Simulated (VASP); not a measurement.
# MgS (Fm-3m) in VASP: notebook

Runs on MgS. Level: LDA. Tasks: relaxation of cell and atoms, single point.

Everything below comes from runs of VASP 6.6.1. Logs are shortened: lines on timing, memory, paths and dates and some standing lists are left out, and cuts for length are marked.

## 1. The cell of the first run

Symmetry: Fm-3m, No. 225, cubic system. The conventional cell has a = 5.128 Å, b = 5.128 Å, c = 5.128 Å, α = 90.00°, β = 90.00°, γ = 90.00°. Mg (site symmetry m-3m) has 6 S at 2.56 Å within 3.4 Å. Within 3.4 Å of S (site symmetry m-3m) lie 6 Mg at 2.56 Å.

## 2. Relaxation of cell and atoms, LDA, target pressure 10 GPa, at which the enthalpy is minimised

INCAR reads:

```
PREC = Accurate
ENCUT = 600
EDIFF = 1E-6
ISMEAR = 0
SIGMA = 0.01
LREAL = F
LASPH = T
NELM = 80
ALGO = Normal
ISIF = 3
LWAVE = F
LCHARG = F
IBRION = 2
NSW = 100
EDIFFG = -0.002
PSTRESS = 100.0
```

KPOINTS reads:

```
Automatic mesh
0
Gamma
  8 8 8
```

POSCAR reads:

```
MgS
1.0
    2.5641824302      2.5641824302      0.0000000000
   -2.5641824302      2.5641824302      0.0000000000
    0.0000000000      2.5641824302      2.5641824302
Mg S
1 1
Direct
    0.0000000000      0.0000000000      0.0000000000
    0.5000000000      0.5000000000      0.0000000000
```

Potentials or basis: VASP PAW LDA potentials, release 64 (Mg, S).

On the command line:

```sh
cat potpaw_LDA.64/Mg/POTCAR potpaw_LDA.64/S/POTCAR > POTCAR
mpirun -np 1 vasp_std > vasp.out
```

OUTCAR:

```text
PREC = Accurate
   ENCUT = 600
   EDIFF = 1E-6
   ISMEAR = 0
   LREAL = F
   LASPH = T
   NELM = 80
   ISIF = 3
   IBRION = 2
   NSW = 100
   EDIFFG = -0.002
   PSTRESS = 100.0

 ion  position               nearest neighbor table
   1  0.000  0.000  0.000-   2 2.56   2 2.56   2 2.56   2 2.56   2 2.56   2 2.56
   2  0.500  0.500  0.000-   1 2.56   1 2.56   1 2.56   1 2.56   1 2.56   1 2.56

  LATTYP: Found a face centered cubic cell.
 ALAT       =     5.1283648604

  Lattice vectors:

 A1 = (   0.0000000000,   2.5641824302,   2.5641824302)
 A2 = (   2.5641824302,   0.0000000000,   2.5641824302)
 A3 = (   2.5641824302,   2.5641824302,   0.0000000000)

Analysis of symmetry for initial positions (statically):
=====================================================================
 Subroutine PRICEL returns:
 Original cell was already a primitive cell.

 Routine SETGRP: Setting up the symmetry group for a
 face centered cubic supercell.

 Subroutine GETGRP returns: Found 48 space group operations
 (whereof 48 operations were pure point group operations)
 out of a pool of 48 trial point group operations.

The static configuration has the point symmetry O_h .

Analysis of symmetry for dynamics (positions and initial velocities):
=====================================================================
 Subroutine PRICEL returns:
 Original cell was already a primitive cell.

 Routine SETGRP: Setting up the symmetry group for a
 face centered cubic supercell.

 Subroutine GETGRP returns: Found 48 space group operations
 (whereof 48 operations were pure point group operations)
 out of a pool of 48 trial point group operations.

The dynamic configuration has the point symmetry O_h .

 Subroutine INISYM returns: Found 48 space group operations
 (whereof 48 operations are pure point group operations),
 and found     1 'primitive' translations

----------------------------------------------------------------------------------------

                                     Primitive cell

  volume of cell :      33.7192

  direct lattice vectors                    reciprocal lattice vectors
     2.564182430  2.564182430  0.000000000     0.194993926  0.194993926 -0.194993926
    -2.564182430  2.564182430  0.000000000    -0.194993926  0.194993926 -0.194993926
     0.000000000  2.564182430  2.564182430     0.000000000  0.000000000  0.389987853

  length of vectors
     3.626301569  3.626301569  3.626301569     0.337739388  0.337739388  0.389987853

  position of ions in fractional coordinates (direct lattice)
     0.000000000  0.000000000  0.000000000
     0.500000000  0.500000000  0.000000000

  ion indices of the primitive-cell ions
   primitive index   ion index
                 1           1
                 2           2

----------------------------------------------------------------------------------------

 KPOINTS: Automatic mesh

Automatic generation of k-mesh.
 Grid dimensions read from file:
 generate k-points for:    8    8    8

 Generating k-lattice:

  Cartesian coordinates                     Fractional coordinates (reciprocal lattice)
     0.024374241  0.024374241 -0.024374241     0.125000000  0.000000000  0.000000000
    -0.024374241  0.024374241 -0.024374241     0.000000000  0.125000000  0.000000000
     0.000000000  0.000000000  0.048748482     0.000000000  0.000000000  0.125000000

  Length of vectors
     0.042217423  0.042217423  0.048748482

  Shift w.r.t. Gamma in fractional coordinates (k-lattice)
     0.000000000  0.000000000  0.000000000

 Subroutine IBZKPT returns following result:
 ===========================================

 Found     29 irreducible k-points:

 Following reciprocal coordinates:
            Coordinates               Weight
  0.000000  0.000000  0.000000      1.000000
  0.125000  0.000000  0.000000      8.000000
  0.250000  0.000000  0.000000      8.000000
  0.375000  0.000000  0.000000      8.000000
  0.500000  0.000000  0.000000      4.000000
  0.125000  0.125000  0.000000     12.000000
[... 16 lines left out ...]
  0.375000  0.250000  0.125000     48.000000
  0.500000  0.250000  0.125000     24.000000
 [... further k-points ...]
   k-points           NKPTS =     29   k-points in BZ     NKDIM =     29   number of bands    NBANDS=      8
   number of dos      NEDOS =    301   number of ions     NIONS =      2
   total plane-waves  NPLWV =  27000
   dimension x,y,z NGX =    30 NGY =   30 NGZ =   30
   dimension x,y,z NGXF=    60 NGYF=   60 NGZF=   60
   ions per type =               1   1
   NGX,Y,Z   is equivalent  to a cutoff of  13.75, 13.75, 13.75 a.u.
   NGXF,Y,Z  is equivalent  to a cutoff of  27.51, 27.51, 27.51 a.u.
 SYSTEM =  unknown system
   PREC   = accura    normal or accurate (medium, high low for compatibility)
   ISTART =      0    job   : 0-new  1-cont  2-samecut
   ICHARG =      2    charge: 1-file 2-atom 10-const
   ISPIN  =      1    spin polarized calculation?
   LNONCOLLINEAR =      F non collinear calculations
   LSORBIT =      F    spin-orbit coupling
   LASPH  =      T    aspherical Exc in radial PAW
   ENCUT  =  600.0 eV  44.10 Ry    6.64 a.u.   7.24  7.24  7.24*2*pi/ulx,y,z
   NELM   =     80;   NELMIN=  2; NELMDL= -5     # of ELM steps
   EDIFF  = 0.1E-05   stopping-criterion for ELM
   LREAL  =      F    real-space projection
   EDIFFG = -.2E-02   stopping-criterion for IOM
   NSW    =    100    number of steps for IOM
   IBRION =      2    ionic relax: 0-MD 1-quasi-New 2-CG
   NFREE  =      1    steps in history (QN), initial steepest desc. (CG)
   ISIF   =      3    stress and relaxation
   ISYM   =      2    0-nonsym 1-usesym 2-fastsym
   POTIM  = 0.5000    time-step for ionic-motion
   TEBEG  =    0.0;   TEEND  =   0.0 temperature during run
   PSTRESS=  100.0 pullay stress
   NELECT =       8.0000    total number of electrons
   NUPDOWN=      -1.0000    fix difference up-down
   EMIN   =  10.00;   EMAX   =-10.00  energy-range for DOS
   EFERMI =   0.00;   METHOD = LEGACY
   ISMEAR =     0;   SIGMA  =   0.01  broadening in eV -4-tet -1-fermi 0-gaus
   EFERMI_NEDOS =   21; number of points for ismear=-14 and -15
   IALGO  =     38    algorithm
   IMIX   =      4    mixing-type and parameters
     AMIX     =   0.40;   BMIX     =  1.00
     AMIX_MAG =   1.60;   BMIX_MAG =  1.00
  volume/ion in A,a.u.               =      16.86       113.77
  Fermi-wavevector in a.u.,A,eV,Ry     =   1.013474  1.915188 13.974944  1.027129
  Thomas-Fermi vector in A             =   2.146645
   LORBIT       =      0    0 simple, 1 ext, 2 COOP (PROOUT), +10 PAW based schemes
   GGA     = CA    functional components
   LHFCALC =     F    Hartree Fock is set to
   AEXX    =    0.0000 exact exchange contribution
   IVDW    =     0    specifies the selected vdW correction
   LEPSILON=     F    determine dielectric tensor
   LRPA    =     F    only Hartree local field effects (RPA)
 conjugate gradient relaxation of ions
 non-spin polarized calculation
 Gauss-broadening in eV      SIGMA  =   0.01
  energy-cutoff  :      600.00
  volume of cell :       33.72
 maximum number of plane-waves:      1158
 NGX is ok and might be reduce to    30
   NGX = 15   NGY = 15   NGZ = 15

--------------------------------------- Ionic step        1  -------------------------------------------

 number of electron       8.0000001 magnetization

 Free energy of the ion-electron system (eV)
  ---------------------------------------------------
  ext. energy  EPLUGINS =         0.00000000
  ---------------------------------------------------
  free energy    TOTEN  =        -9.59249363 eV

  energy without entropy =       -9.59249363  energy(sigma->0) =       -9.59249363

------------------------ aborting loop because EDIFF is reached ----------------------------------------

  FORCE on cell =-STRESS in cart. coord.  units (eV):
  Direction    XX          YY          ZZ          XY          YZ          ZX
  --------------------------------------------------------------------------------------
  -------------------------------------------------------------------------------------
  Total       -0.1115758     -0.1115758     -0.1115758      0.0000000      0.0000000      0.0000000
  in kB       -5.3015617     -5.3015617     -5.3015617      0.0000000      0.0000000      0.0000000
  external PRESSURE =    -105.3015617 kB  Pullay stress =     100.0000000 kB
[... 175 lines left out ...]
  enthalpy is  TOTEN    =        -7.6048095622 eV   P V=        1.9013437472

--------------------------------------- Ionic step        6  -------------------------------------------

 number of electron       7.9999999 magnetization

 Free energy of the ion-electron system (eV)
  ---------------------------------------------------
  ext. energy  EPLUGINS =         0.00000000
  ---------------------------------------------------
  free energy    TOTEN  =        -9.50444641 eV

  energy without entropy =       -9.50444641  energy(sigma->0) =       -9.50444641

 E-fermi :   5.0906     XC(G=0): -10.6019

 val. band max:        5.0058342153   @ k =   0.0000   0.0000   0.0000
 cond. band min:       7.8645131252   @ k =   0.5000   0.5000   0.0000
 fundamental gap:      2.8586789099
 Fermi energy:         5.0905528348

 k-point     1 :       0.0000    0.0000    0.0000
  band No.  band energies     occupation
      1      -8.5597      2.00000
      2       5.0058      2.00000
      3       5.0058      2.00000
      4       5.0058      2.00000
      5       9.7577      0.00000
      6      12.7004      0.00000
      7      12.7004      0.00000
      8      12.7004      0.00000
[... 243 lines left out ...]
 k-point    24 :       0.5000    0.2500    0.1250
  band No.  band energies     occupation
      1      -6.5462      2.00000
      2      -0.1474      2.00000
      3       2.3549      2.00000
      4       3.5414      2.00000
      5      10.7082      0.00000
      6      11.2436      0.00000
      7      13.7262      0.00000
      8      14.9848      0.00000

 [... further k-points ...]
[... 5 lines left out ...]
  --------------------------------------------------------------------------------------
  -------------------------------------------------------------------------------------
  Total        1.8989709      1.8989709      1.8989709      0.0000000     -0.0000000      0.0000000
  in kB       99.9654374     99.9654374     99.9654374      0.0000000     -0.0000000      0.0000000
  external PRESSURE =      -0.0345626 kB  Pullay stress =     100.0000000 kB
[... 17 lines left out ...]
  FREE ENERGIE OF THE ION-ELECTRON SYSTEM (eV)
  ---------------------------------------------------
  free  energy   TOTEN  =        -9.5044464053 eV

  energy  without entropy=       -9.5044464053  energy(sigma->0) =       -9.50444641

  enthalpy is  TOTEN    =        -7.6048189029 eV   P V=        1.8996275024

 reached required accuracy - stopping structural energy minimisation
```

Wall time 14 s (1 thread of Intel Xeon 6975P-C (Granite Rapids), shared host); peak memory 0.16 GiB.

What came out:

* Free energy: -9.5044 eV
* Relaxed volume: 15.22 Å³/atom
* Relaxed cell: a = 3.505 Å, b = 3.505 Å, c = 3.505 Å, α = 60.00°, β = 60.00°, γ = 90.00°
* Space group after relaxing (to 0.05 Å): Fm-3m (No. 225)
* Energy change on relaxing (the enthalpy is what falls): +44.0 meV/atom
* Ionic steps: 6
* Pressure after relaxing: 10.0 GPa
* Band gap on the k mesh: 2.86 eV, indirect (least direct gap 4.75 eV)

Step by step:
| step | energy change (eV) | largest force (eV/Å) | pressure (GPa) | volume (Å³) |
| --- | --- | --- | --- | --- |
| 1 | 0.0000 | 0.0000 | -0.53 | 33.72 |
| 2 | 0.2505 | 0.0000 | 18.73 | 28.60 |
| 3 | 0.0872 | 0.0000 | 9.93 | 30.45 |
| 4 | 0.0912 | 0.0000 | 10.20 | 30.39 |
| 5 | 0.0863 | 0.0000 | 9.89 | 30.46 |
| 6 | 0.0880 | 0.0000 | 10.00 | 30.44 |

Final structure:
```cif
data_structure
_symmetry_space_group_name_H-M 'P 1'
_symmetry_Int_Tables_number 1
_cell_length_a 3.5045
_cell_length_b 3.5045
_cell_length_c 3.5045
_cell_angle_alpha 60.000
_cell_angle_beta 60.000
_cell_angle_gamma 90.000
_cell_volume 30.44
loop_
_atom_site_label
_atom_site_type_symbol
_atom_site_fract_x
_atom_site_fract_y
_atom_site_fract_z
_atom_site_occupancy
Mg1 Mg 0.00000 0.00000 0.00000 1
S1 S 0.50000 0.50000 0.00000 1
```

Caveat: the cell is relaxed towards a set pressure, so the enthalpy falls and the energy may rise. LDA usually gives volumes a few per cent too small.

## 3. Relaxation of cell and atoms, LDA, target pressure 15 GPa, at which the enthalpy is minimised

INCAR reads:

```
SYSTEM = MgS
PREC = Accurate
ENCUT = 600
EDIFF = 1E-6
ISMEAR = 0
SIGMA = 0.01
LREAL = .FALSE.
LASPH = .TRUE.
NELM = 60
ALGO = Normal
ISIF = 3
LWAVE = .FALSE.
LCHARG = .FALSE.
GGA = CA
IBRION = 2
NSW = 100
EDIFFG = -0.002
PSTRESS = 150.0
```

KPOINTS reads:

```
regular mesh
0
G
  8 8 8
  0 0 0
```

POSCAR is that of step 2.

Potentials or basis: VASP PAW LDA potentials, release 64 (Mg, S).

On the command line:

```sh
cat potpaw_LDA.64/Mg/POTCAR potpaw_LDA.64/S/POTCAR > POTCAR
mpirun -np 1 vasp_std > vasp.out
```

It took 15 s on 1 thread of Intel Xeon 6975P-C (Granite Rapids), shared host; peak memory 0.15 GiB.

Results (log left out):

| Quantity | Value |
| --- | --- |
| Free energy | -9.4177 eV |
| Relaxed volume | 14.66 Å³/atom |
| Relaxed cell | a = 3.461 Å, b = 3.461 Å, c = 3.461 Å, α = 60.00°, β = 60.00°, γ = 90.00° |
| Space group after relaxing (to 0.05 Å) | Fm-3m (No. 225) |
| Energy change on relaxing (the enthalpy is what falls) | +87.4 meV/atom |
| Ionic steps | 6 |
| Pressure after relaxing | 15.0 GPa |
| Band gap on the k mesh | 2.93 eV, indirect (least direct gap 5.10 eV) |

Step by step:
| step | energy change (eV) | largest force (eV/Å) | pressure (GPa) | volume (Å³) |
| --- | --- | --- | --- | --- |
| 1 | 0.0000 | 0.0000 | -0.53 | 33.72 |
| 2 | 0.6093 | 0.0000 | 33.51 | 26.36 |
| 3 | 0.1698 | 0.0000 | 14.74 | 29.37 |
| 4 | 0.1775 | 0.0000 | 15.13 | 29.29 |
| 5 | 0.1730 | 0.0000 | 14.91 | 29.34 |
| 6 | 0.1748 | 0.0000 | 15.00 | 29.32 |

Final structure:
```xyz
2
Lattice="2.4473 2.4473 0.0000 -2.4473 2.4473 0.0000 0.0000 2.4473 2.4473" Properties=species:S:1:pos:R:3 pbc="T T T"
Mg    0.0000    0.0000    0.0000
S     0.0000    4.8947    2.4473
```

Levels at points of the mesh, in eV from the valence-band top:
| k point | band 1 | band 2 | band 3 | band 4 | band 5 | band 6 | band 7 | band 8 |
| --- | --- | --- | --- | --- | --- | --- | --- | --- |
| (0.00, 0.00, 0.00) | -13.83 | 0.00 | 0.00 | 0.00 | 5.11 | 7.64 | 7.64 | 7.64 |
| (0.50, 0.00, 0.00) | -11.97 | -5.98 | -0.84 | -0.84 | 4.62 | 6.91 | 6.91 | 11.72 |
| (0.50, 0.50, 0.00) | -11.42 | -5.31 | -2.17 | -2.17 | 2.93 | 3.58 | 13.25 | 13.70 |

Caveat: the cell is relaxed towards a set pressure, so the enthalpy falls and the energy may rise. LDA usually gives volumes a few per cent too small.

## 4. Single point, LDA

This run uses another cell than the first one, of 16.48 Å³/atom, 0.978 times its volume.

INCAR reads:

```
  ALGO = Normal
  EDIFF = 1E-6
  ENCUT = 600
  GGA_COMPAT = F
  ISIF = 2
  ISMEAR = 0
  LASPH = T
  LCHARG = F
  LREAL = F
  LWAVE = F
  NBANDS = 15
  NELM = 120
  PREC = Accurate
  SIGMA = 0.01
```

KPOINTS reads:

```
k-points
0
Gamma
  8 8 8
```

POSCAR reads:

```
MgS
1.0
    2.5449609130      2.5449609130      0.0000000000
   -2.5449609130      2.5449609130      0.0000000000
    0.0000000000      2.5449609130      2.5449609130
Mg S
1 1
Direct
    0.0000000000      0.0000000000      0.0000000000
    0.5000000000      0.5000000000      0.0000000000
```

Potentials or basis: VASP PAW LDA potentials, release 64 (Mg_sv, S).

On the command line:

```sh
cat potpaw_LDA.64/Mg_sv/POTCAR potpaw_LDA.64/S/POTCAR > POTCAR
mpirun -np 1 vasp_std > vasp.out
```

Run time: 8.6 s. Hardware: 1 thread of Intel Xeon 6975P-C (Granite Rapids), shared host; peak memory 0.14 GiB.

Results (log left out):

* Free energy: -9.5025 eV
* Pressure: 2.0 GPa
* Band gap on the k mesh: 2.73 eV, indirect (least direct gap 4.06 eV)

Levels at points of the mesh, in eV from the valence-band top:
```
           k point  band 4  band 5  band 6  band 7  band 8  band 9  band 10  band 11  band 12  band 13
(0.00, 0.00, 0.00)  -41.24  -13.03    0.00    0.00    0.00    4.06     7.78     7.78     7.78    10.33
(0.50, 0.00, 0.00)  -41.24  -11.51   -5.26   -0.68   -0.68    4.47     6.82     6.82    10.62    12.33
(0.50, 0.50, 0.00)  -41.24  -11.09   -4.60   -1.86   -1.86    2.73     4.03    12.45    12.94    13.79
```

Caveat: the cutoff is under 1.25 times the usual one of these potentials, so pressure, stress and relaxed cells hold a basis-set (Pulay) error.

(Part 1 of 2 ends here.)

Checking the settings:

There is a fault in the input of one of the VASP runs behind these results (step 4: MgS, LDA, 8×8×8 mesh, Mg_sv). ENCUT = 600 eV leaves little margin over the default cutoff (ENMAX) of the Mg_sv potential. An incomplete basis shows most in the stress, where it acts as a false pressure (Pulay stress), and so also in a relaxed cell. The usual choice for stresses is about 1.3 times the largest ENMAX.

So the calculation was run again with this line in the INCAR, all else as before:

```
ENCUT = 650
```

|  | first run | second run |
| --- | --- | --- |
| pressure (GPa) | 2.04 | 1.88 |
| gap on the k mesh (eV) | 2.73 | 2.73 |

Here the changes are small in absolute terms, which could only be known by checking.

Both runs used VASP 6.6.1, the later one in a build with local bug fixes that don't change this comparison. The second took 6.6 s on one core of an Intel Xeon 6975P-C, on a shared host.
